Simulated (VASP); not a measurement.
Crystal: Ti.

```
CELL_PARAMETERS angstrom
2.93908 0.00000 0.00000
-1.46954 2.54531 0.00000
0.00000 0.00000 4.65599
ATOMIC_POSITIONS crystal
Ti 0.33333 0.66667 0.25000
Ti 0.66667 0.33333 0.75000
```

Base run:

```yaml
Program: VASP 6.6.1
Functional: PBE
Potentials_or_basis: VASP PAW PBE potentials, release 64 (Ti_sv)
Cutoff: 520 eV
k_mesh: 12 × 12 × 7
Occupations: fermi-dirac, width 1 eV
Spin: no spin polarisation
```

Its results: band gap on the k mesh zero (band 12 reaches 9.45 eV, above the bottom of band 13 at 8.24 eV); pressure 17.2 GPa.

Question: The run is repeated on the same cell with these changes: occupations from fermi-dirac, width 1 eV to fermi-dirac, width 0.03 eV. What comes out?

Answer: Band gap on the k mesh zero (band 12 reaches 9.08 eV, above the bottom of band 13 at 8.01 eV); pressure -0.3 GPa.

Time and hardware: of two timed runs behind this (PBE single point; inputs of 2 atoms), the shorter took 34 s of wall time and the longer 36 s, on one MPI rank of Intel Xeon 6975P-C. Launch command: `mpirun -np 1 vasp_std > vasp.out`. The hosts were shared with other jobs.

A second look at the settings:

The output of one of the VASP runs behind these results (Ti, PBE, 12×12×7 mesh) holds a warning:

```
Your highest band is occupied at some k-points! Unless you are
performing a calculation for an insulator or semiconductor, without
unoccupied bands, you have included TOO FEW BANDS!! Please increase
the parameter NBANDS in file INCAR to ensure that the highest band
is unoccupied at all k-points. It is always recommended to include
a few unoccupied bands to accelerate the convergence of
molecular-dynamics runs (even for insulators or semiconductors),
since the presence of unoccupied bands improves wavefunction
prediction and helps to suppress 'band-crossings'.
```

With 19 bands the highest one wasn't always empty. A run without an empty band can't tell whether further states should be occupied, and if they should, its results are off.

So the calculation was run again with this line in the INCAR, and nothing else changed:

```
NBANDS = 27
```

The warning no longer appears.

|  | first run | second run |
| --- | --- | --- |
| energy per atom, σ → 0 (eV) | -8.0475 | -8.0369 |
| pressure (GPa) | 17.15 | 17.45 |

With the change the energy per atom rises by 0.0106 eV and the pressure rises by 0.30 GPa. As far as this setting goes, the second run's values are the better ones. The other settings and the input cell are as before, and weren't tested.

Both runs used VASP 6.6.1, the later one in a build with local bug fixes that don't change this comparison. The second took 32 s on one core of an Intel Xeon 6975P-C, on a shared host.
